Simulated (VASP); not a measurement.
# Nb2SnSe (P-6m2) in VASP: single point with PBE

Aim: the single point of Nb2SnSe with PBE.

Program: VASP 6.6.1. These are calculated values, not measurements. Logs are shortened: lines on timing, memory, paths and dates and some standing lists are left out, and cuts for length are marked.

## Step 1: The structure

It takes space group P-6m2 (No. 187, hexagonal). The conventional cell has a = 3.383 Å, b = 3.383 Å, c = 7.780 Å, α = 90.00°, β = 90.00°, γ = 120.00°. Nb (site symmetry 3m) has 3 Se at 2.62 Å and 3 Sn at 2.90 Å as nearest neighbours. Sn (site symmetry -6m2) has 6 Nb at 2.90 Å as nearest neighbours. Around Se (site symmetry -6m2) lie 6 Nb at 2.62 Å.

The cell was built by a generator and needn't be a form met in nature.

## Step 2: Single point, PBE

Input file INCAR:

```
  PREC = Normal
  ENCUT = 520
  EDIFF = 1E-5
  ISMEAR = 0
  SIGMA = 0.15
  LREAL = Auto
  LASPH = True
  NELM = 80
  ALGO = Fast
  ISIF = 2
  LWAVE = False
  LCHARG = False
  GGA = PE
```

Input file KPOINTS:

```
regular mesh
0
Gamma
  8 8 3
```

Input file POSCAR:

```
Nb2SnSe
1.0
    3.3831750000      0.0000000000      0.0000000000
   -3.3831760000      5.8598320000      0.0000000000
    0.0000000000      0.0000000000      7.7798200000
Nb Sn Se
4 2 2
Direct
    0.6666670000      0.1666665000      0.7250750000
    0.6666670000      0.6666665000      0.7250750000
    0.6666670000      0.1666665000      0.2749250000
    0.6666670000      0.6666665000      0.2749250000
    0.0000000000      0.0000000000      0.0000000000
    0.0000000000      0.5000000000      0.0000000000
    0.3333330000      0.3333335000      0.5000000000
    0.3333330000      0.8333335000      0.5000000000
```

Potentials or basis: VASP PAW PBE potentials, release 64 (Nb_sv, Sn_d, Se).

On the command line:

```console
$ cat potpaw_PBE.64/Nb_sv/POTCAR potpaw_PBE.64/Sn_d/POTCAR potpaw_PBE.64/Se/POTCAR > POTCAR
$ mpirun -np 1 vasp_std > vasp.out
```

OUTCAR:

```text
PREC = Normal
   ENCUT = 520
   EDIFF = 1E-5
   ISMEAR = 0
   LREAL = Auto
   LASPH = True
   NELM = 80
   ISIF = 2
   GGA = PE

 ion  position               nearest neighbor table
   1  0.667  0.167  0.725-   7 2.62   8 2.62   7 2.62   5 2.90   5 2.90   6 2.90
   2  0.667  0.667  0.725-   8 2.62   7 2.62   8 2.62   6 2.90   6 2.90   5 2.90
   3  0.667  0.167  0.275-   7 2.62   8 2.62   7 2.62   5 2.90   5 2.90   6 2.90
   4  0.667  0.667  0.275-   8 2.62   7 2.62   8 2.62   6 2.90   6 2.90   5 2.90
   5  0.000  0.000  0.000-   1 2.90   3 2.90   1 2.90   3 2.90   2 2.90   4 2.90   6 3.38   6 3.38
                             6 3.38   6 3.38
   6  0.000  0.500  0.000-   2 2.90   4 2.90   2 2.90   4 2.90   3 2.90   1 2.90   5 3.38   5 3.38
                             5 3.38   5 3.38
   7  0.333  0.333  0.500-   1 2.62   3 2.62   2 2.62   4 2.62   3 2.62   1 2.62
   8  0.333  0.833  0.500-   2 2.62   4 2.62   1 2.62   3 2.62   2 2.62   4 2.62

  LATTYP: Found a simple orthorhombic cell.
 ALAT       =     3.3831750000
 B/A-ratio  =     1.7320511058
 C/A-ratio  =     2.2995618022

  Lattice vectors:

 A1 = (   3.3831750000,   0.0000000000,   0.0000000000)
 A2 = (  -0.0000010000,   5.8598320000,   0.0000000000)
 A3 = (   0.0000000000,   0.0000000000,   7.7798200000)

Analysis of symmetry for initial positions (statically):
=====================================================================
 Subroutine PRICEL returns following result:

  LATTYP: Found a hexagonal cell.
 ALAT       =     3.3831750000
 C/A-ratio  =     2.2995618022

  Lattice vectors:

 A1 = (   3.3831750000,   0.0000000000,   0.0000000000)
 A2 = (  -1.6915880000,   2.9299160000,   0.0000000000)
 A3 = (   0.0000000000,   0.0000000000,   7.7798200000)

   2 primitive cells build up your supercell.

 Routine SETGRP: Setting up the symmetry group for a
 simple orthorhombic supercell.

 Subroutine GETGRP returns: Found  4 space group operations
 (whereof  4 operations were pure point group operations)
 out of a pool of  8 trial point group operations.

The static configuration has the point symmetry C_2v.

Analysis of symmetry for dynamics (positions and initial velocities):
=====================================================================
 Subroutine PRICEL returns following result:

  LATTYP: Found a hexagonal cell.
 ALAT       =     3.3831750000
 C/A-ratio  =     2.2995618022

  Lattice vectors:

 A1 = (   3.3831750000,   0.0000000000,   0.0000000000)
 A2 = (  -1.6915880000,   2.9299160000,   0.0000000000)
 A3 = (   0.0000000000,   0.0000000000,   7.7798200000)

   2 primitive cells build up your supercell.

 Routine SETGRP: Setting up the symmetry group for a
 simple orthorhombic supercell.

 Subroutine GETGRP returns: Found  4 space group operations
 (whereof  4 operations were pure point group operations)
 out of a pool of  8 trial point group operations.

The dynamic configuration has the point symmetry C_2v.

 Subroutine INISYM returns: Found  4 space group operations
 (whereof  4 operations are pure point group operations),
 and found     2 'primitive' translations

----------------------------------------------------------------------------------------

                                     Primitive cell

  volume of cell :      77.1168

  direct lattice vectors                    reciprocal lattice vectors
     3.383175000  0.000000000  0.000000000     0.295580335  0.170653407  0.000000000
    -1.691588000  2.929916000  0.000000000     0.000000000  0.341306713  0.000000000
     0.000000000  0.000000000  7.779820000     0.000000000  0.000000000  0.128537678

  length of vectors
     3.383175000  3.383175687  7.779820000     0.341306783  0.341306713  0.128537678

  position of ions in fractional coordinates (direct lattice)
     0.666667000  0.333333000  0.725075000
     0.666667000  0.333333000  0.274925000
     0.000000000  0.000000000  0.000000000
     0.333333000  0.666667000  0.500000000

  ion indices of the primitive-cell ions
   primitive index   ion index
                 1           1
                 2           3
                 3           5
                 4           7

----------------------------------------------------------------------------------------

 KPOINTS: regular mesh

Automatic generation of k-mesh.
 Grid dimensions read from file:
 generate k-points for:    8    8    3

 Generating k-lattice:

  Cartesian coordinates                     Fractional coordinates (reciprocal lattice)
     0.036947542  0.021331676  0.000000000     0.125000000  0.000000000  0.000000000
     0.000000000  0.021331670  0.000000000     0.000000000  0.125000000  0.000000000
     0.000000000  0.000000000  0.042845893     0.000000000  0.000000000  0.333333333

  Length of vectors
     0.042663348  0.021331670  0.042845893

  Shift w.r.t. Gamma in fractional coordinates (k-lattice)
     0.000000000  0.000000000  0.000000000

 Subroutine IBZKPT returns following result:
 ===========================================

 Found     50 irreducible k-points:

 Following reciprocal coordinates:
            Coordinates               Weight
  0.000000  0.000000  0.000000      1.000000
  0.125000  0.000000  0.000000      4.000000
  0.250000  0.000000  0.000000      4.000000
  0.375000  0.000000  0.000000      4.000000
  0.500000  0.000000  0.000000      1.000000
  0.000000  0.125000  0.000000      2.000000
[... 16 lines left out ...]
 -0.375000  0.375000  0.000000      2.000000
  0.000000  0.500000  0.000000      1.000000
 [... further k-points ...]
   k-points           NKPTS =     50   k-points in BZ     NKDIM =     50   number of bands    NBANDS=     55
   number of dos      NEDOS =    301   number of ions     NIONS =      8
   total plane-waves  NPLWV =  38400
   dimension x,y,z NGX =    20 NGY =   40 NGZ =   48
   dimension x,y,z NGXF=    40 NGYF=   80 NGZF=   96
   ions per type =               4   2   2
   NGX,Y,Z   is equivalent  to a cutoff of   9.83,  9.83, 10.26 a.u.
   NGXF,Y,Z  is equivalent  to a cutoff of  19.66, 19.66, 20.51 a.u.
 SYSTEM =  unknown system
   PREC   = normal    normal or accurate (medium, high low for compatibility)
   ISTART =      0    job   : 0-new  1-cont  2-samecut
   ICHARG =      2    charge: 1-file 2-atom 10-const
   ISPIN  =      1    spin polarized calculation?
   LNONCOLLINEAR =      F non collinear calculations
   LSORBIT =      F    spin-orbit coupling
   LASPH  =      T    aspherical Exc in radial PAW
   ENCUT  =  520.0 eV  38.22 Ry    6.18 a.u.   6.29 12.58 14.47*2*pi/ulx,y,z
   NELM   =     80;   NELMIN=  2; NELMDL= -5     # of ELM steps
   EDIFF  = 0.1E-04   stopping-criterion for ELM
   LREAL  =      T    real-space projection
   EDIFFG = 0.1E-03   stopping-criterion for IOM
   NSW    =      0    number of steps for IOM
   IBRION =     -1    ionic relax: 0-MD 1-quasi-New 2-CG
   NFREE  =      0    steps in history (QN), initial steepest desc. (CG)
   ISIF   =      2    stress and relaxation
   ISYM   =      2    0-nonsym 1-usesym 2-fastsym
   POTIM  = 0.5000    time-step for ionic-motion
   TEBEG  =    0.0;   TEEND  =   0.0 temperature during run
   PSTRESS=    0.0 pullay stress
   NELECT =      92.0000    total number of electrons
   NUPDOWN=      -1.0000    fix difference up-down
   EMIN   =  10.00;   EMAX   =-10.00  energy-range for DOS
   EFERMI =   0.00;   METHOD = LEGACY
   ISMEAR =     0;   SIGMA  =   0.15  broadening in eV -4-tet -1-fermi 0-gaus
   EFERMI_NEDOS =   21; number of points for ismear=-14 and -15
   IALGO  =     68    algorithm
   IMIX   =      4    mixing-type and parameters
     AMIX     =   0.40;   BMIX     =  1.00
     AMIX_MAG =   1.60;   BMIX_MAG =  1.00
  volume/ion in A,a.u.               =      19.28       130.10
  Fermi-wavevector in a.u.,A,eV,Ry     =   1.378090  2.604213 25.839276  1.899133
  Thomas-Fermi vector in A             =   2.503184
   LORBIT       =      0    0 simple, 1 ext, 2 COOP (PROOUT), +10 PAW based schemes
   GGA     = PE    functional components
   LHFCALC =     F    Hartree Fock is set to
   AEXX    =    0.0000 exact exchange contribution
   IVDW    =     0    specifies the selected vdW correction
   LEPSILON=     F    determine dielectric tensor
   LRPA    =     F    only Hartree local field effects (RPA)
 non-spin polarized calculation
 RMM-DIIS sequential band-by-band and
 Gauss-broadening in eV      SIGMA  =   0.15
  energy-cutoff  :      520.00
  volume of cell :      154.23
 maximum number of plane-waves:      4187
   NGX = 13   NGY = 25   NGZ = 29

 number of electron      91.9999965 magnetization

 Free energy of the ion-electron system (eV)
  ---------------------------------------------------
  ext. energy  EPLUGINS =         0.00000000
  ---------------------------------------------------
  free energy    TOTEN  =       -58.00339580 eV

  energy without entropy =      -57.92883809  energy(sigma->0) =      -57.96611695

 E-fermi :  10.4241     XC(G=0): -11.7493

 val. band max:       10.4209493525   @ k =   0.2500   0.1250   0.0000
 cond. band min:      10.4248074291   @ k =  -0.2500   0.2500   0.3333
 fundamental gap:      0.0038580767
 Fermi energy:        10.4240924936

 k-point     1 :       0.0000    0.0000    0.0000
  band No.  band energies     occupation
      1     -44.8592      2.00000
      2     -44.8532      2.00000
      3     -44.8309      2.00000
      4     -44.8255      2.00000
      5     -21.1571      2.00000
      6     -21.0863      2.00000
[... 47 lines left out ...]
     54      12.6280      0.00000
     55      12.9379      0.00000

 k-point     2 :       0.1250    0.0000    0.0000
  band No.  band energies     occupation
      1     -44.8551      2.00000
      2     -44.8492      2.00000
      3     -44.8309      2.00000
      4     -44.8255      2.00000
      5     -21.1466      2.00000
      6     -21.0845      2.00000
[... 47 lines left out ...]
     54      12.2262      0.00000
     55      12.9648      0.00000
[... 1216 lines left out ...]
     54      12.4829      0.00000
     55      13.8218      0.00000

 k-point    24 :       0.0000    0.5000    0.0000
  band No.  band energies     occupation
      1     -44.8451      2.00000
      2     -44.8451      2.00000
      3     -44.8394      2.00000
      4     -44.8394      2.00000
      5     -21.1211      2.00000
      6     -21.1211      2.00000
[... 47 lines left out ...]
     54      11.9502      0.00000
     55      13.2902      0.00000

 [... further k-points ...]

------------------------ aborting loop because EDIFF is reached ----------------------------------------

  FORCE on cell =-STRESS in cart. coord.  units (eV):
  Direction    XX          YY          ZZ          XY          YZ          ZX
  --------------------------------------------------------------------------------------
  -------------------------------------------------------------------------------------
  Total       -0.0338225      0.1192153      0.2087103     -0.0000000      0.0000000      0.0000000
  in kB       -0.3513472      1.2384066      2.1680795     -0.0000002      0.0000000      0.0000000
  external PRESSURE =       1.0183796 kB  Pullay stress =       0.0000000 kB

 VOLUME and BASIS-vectors are now :
 -----------------------------------------------------------------------------
  energy-cutoff  :      520.00
  volume of cell :      154.23
      direct lattice vectors                 reciprocal lattice vectors
     3.383175000  0.000000000  0.000000000     0.295580335  0.170653407  0.000000000
    -3.383176000  5.859832000  0.000000000     0.000000000  0.170653357  0.000000000
     0.000000000  0.000000000  7.779820000     0.000000000  0.000000000  0.128537678

 POSITION                                       TOTAL-FORCE (eV/Angst)
 -----------------------------------------------------------------------------------
      1.69159      0.97664      5.64095         0.000000     -0.000336     -0.033618
      0.00000      3.90655      5.64095         0.000000     -0.000336     -0.033618
      1.69159      0.97664      2.13887         0.000000     -0.000336      0.033618
      0.00000      3.90655      2.13887         0.000000     -0.000336      0.033618
      0.00000      0.00000      0.00000        -0.000000      0.001196      0.000000
     -1.69159      2.92992      0.00000        -0.000000      0.001196      0.000000
     -0.00000      1.95328      3.88991         0.000000     -0.000524      0.000000
     -1.69159      4.88319      3.88991         0.000000     -0.000524      0.000000
 -----------------------------------------------------------------------------------
    total drift:                               -0.011795      0.001457      0.000000

  FREE ENERGIE OF THE ION-ELECTRON SYSTEM (eV)
  ---------------------------------------------------
  free  energy   TOTEN  =       -58.0033958036 eV

  energy  without entropy=      -57.9288380934  energy(sigma->0) =      -57.96611695
```

Run time: 24 min. Hardware: 1 thread of Intel Xeon Platinum 8488C (Sapphire Rapids), shared host; peak memory 0.37 GiB.

What came out:

| Quantity | Value |
| --- | --- |
| Free energy | -58.0034 eV |
| Pressure | 0.1 GPa |
| Largest force | 0.034 eV/Å |
| Band gap on the k mesh | none (metal or under the smearing width) |

Forces on the atoms (eV/Å):
```
Nb   0.000  0.000 -0.034
Nb   0.000  0.000 -0.034
Nb   0.000  0.000  0.034
Nb   0.000  0.000  0.034
Sn   0.000  0.001  0.000
Sn   0.000  0.001  0.000
Se   0.000 -0.001  0.000
Se   0.000 -0.001  0.000
```

Levels at points of the mesh, in eV from the Fermi level:
| k point | band 43 | band 44 | band 45 | band 46 | band 47 | band 48 | band 49 | band 50 |
| --- | --- | --- | --- | --- | --- | --- | --- | --- |
| (0.00, 0.00, 0.00) | -0.47 | -0.47 | -0.01 | -0.01 | 0.24 | 0.44 | 0.88 | 1.06 |
| (0.50, 0.00, 0.00) | -1.94 | -1.94 | 0.44 | 0.44 | 0.88 | 0.88 | 1.23 | 1.23 |
| (0.00, 0.50, 0.00) | -0.92 | -0.92 | 0.13 | 0.13 | 0.44 | 0.45 | 0.65 | 0.66 |
| (0.50, 0.50, 0.00) | -1.15 | -1.15 | -0.27 | -0.27 | 0.06 | 0.06 | 0.87 | 0.87 |

Checking the settings:

There is a warning in the output of the VASP run above:

```
You have a (more or less) 'small supercell' and for smaller cells
it is recommended to use the reciprocal-space projection scheme!
The real-space optimization is not efficient for small cells and it
is also less accurate ...
Therefore, set LREAL=.FALSE. in the INCAR file.
```

LREAL = Auto evaluates the projectors on a real-space grid. That approximation is meant to save time in large cells, and LREAL = .FALSE. avoids its error.

So the calculation was run again with this line in the INCAR, and nothing else changed:

```
LREAL = .FALSE.
```

The warning no longer appears.

|  | first run | second run |
| --- | --- | --- |
| energy per atom, σ → 0 (eV) | -7.2458 | -7.2456 |
| pressure (GPa) | 0.10 | 0.30 |
| largest force on an atom (eV/Å) | 0.034 | 0.033 |

Here the changes are small in absolute terms, which could only be known by checking.

Both runs used VASP 6.6.1, the later one in a build with local bug fixes. The second took 9.4 min on one core of an Intel Xeon 6975P-C, on a shared host.
